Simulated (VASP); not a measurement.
Here is a VASP 6.6.1 calculation.

File POSCAR:

```
Si
1.0
    0.0000000000      2.7155000000      2.7155000000
    2.7155000000      0.0000000000      2.7155000000
    2.7155000000      2.7155000000      0.0000000000
Si
2
Direct
    0.0000000000      0.0000000000      0.0000000000
    0.2500000000      0.2500000000      0.2500000000
```

File INCAR.step1:

```
SYSTEM = Si
PREC = Accurate
ENCUT = 500
EDIFF = 1E-8
ISMEAR = 0
SIGMA = 0.01
LREAL = .False.
LASPH = .True.
NELM = 80
ALGO = Normal
LWAVE = .True.
LCHARG = .False.
GGA = PE
```

File INCAR.step2:

```
SYSTEM = Si
PREC = Accurate
ENCUT = 500
EDIFF = 1E-8
ISMEAR = 0
SIGMA = 0.01
LREAL = .False.
LASPH = .True.
NELM = 1
ALGO = Exact
LWAVE = .True.
LCHARG = .False.
GGA = PE
NBANDS = 403
LOPTICS = .True.
ISTART = 1
```

The input INCAR.step3:

```
SYSTEM = Si
PREC = Accurate
ENCUT = 500
EDIFF = 1E-8
ISMEAR = 0
SIGMA = 0.01
LREAL = .False.
LASPH = .True.
ALGO = EVGW0
LWAVE = .False.
LCHARG = .False.
GGA = PE
NELMGW = 1
NBANDS = 403
ENCUTGW = 180.0
NOMEGA = 48
PRECFOCK = Fast
ISTART = 1
NBANDSGW = 12
```

Contents of KPOINTS:

```
regular mesh
0
Gamma
  2 2 2
  0 0 0
```

Potentials or basis: VASP PAW PBE potentials, release 64 (Si_GW).

Command:

```console
$ cat potpaw_PBE.64/Si_GW/POTCAR > POTCAR
$ cp INCAR.step1 INCAR
$ mpirun -np 1 vasp_std > vasp.out
$ cp INCAR.step2 INCAR
$ mpirun -np 1 vasp_std > vasp.out
$ cp INCAR.step3 INCAR
$ mpirun -np 1 vasp_std > vasp.out
```

**Question.** Predict the quasiparticle gap.

**Answer.** 1.14 eV.

**Question.** Estimate the least direct quasiparticle gap.

**Answer.** 3.17 eV.

**Question.** What does it give for the band gap on the k mesh, mean-field level?

**Answer.** 0.60 eV, indirect (least direct gap 2.44 eV).

Caveat: the k points lie up to 1.00 Å⁻¹ apart; screening cutoff and mesh are small and nothing is extrapolated, so the quasiparticle values aren't converged. A k mesh can miss the band edges.

Cost: the VASP run behind this (2 atoms in its input) needed 30 s on one MPI rank of Intel Xeon 6975P-C. The host was shared, so the time is rough.

A closer look at the VASP input:

The output of the VASP run above holds a warning:

```
Automatic setting of frequency mesh for GW failed. Frequency mesh
properly not suitable for determining QP energies. Consider
increasing number of kpoints.
```

The frequency grid, with NOMEGA = 48 and OMEGAMAX left to VASP, is too coarse for a Kohn–Sham gap of 0.60 eV. The warning speaks of k-points, but it appears when OMEGAMAX/NOMEGA is more than about half the Kohn–Sham gap, and a denser frequency grid ends it on the same k mesh.

So the calculation was run again with these lines in the INCAR, and nothing else changed:

```
NOMEGA = 112
OMEGAMAX = 30
```

The warning no longer appears. A third run, with NOMEGA = 208, tests whether that is enough.

|  | first run | second run | third run |
| --- | --- | --- | --- |
| quasiparticle gap (eV) | 1.14 | 1.09 | 1.15 |
| least direct quasiparticle gap (eV) | 3.17 | 3.12 | 3.21 |

The gap is not yet settled: the two finer grids differ by 0.06 eV. VASP's default broadening (CSHIFT) shrinks with the grid's spacing, so finer grids also sharpen the poles, and the three values, 1.09 to 1.15 eV, show the uncertainty from this source. The k mesh, the bands and the response cutoff are unchanged, so this says nothing about their convergence.

All runs used VASP 6.6.1, the later ones in a build with local bug fixes that don't change this comparison. The second took 27 s on one core of an Intel Xeon 6975P-C, on a shared host.
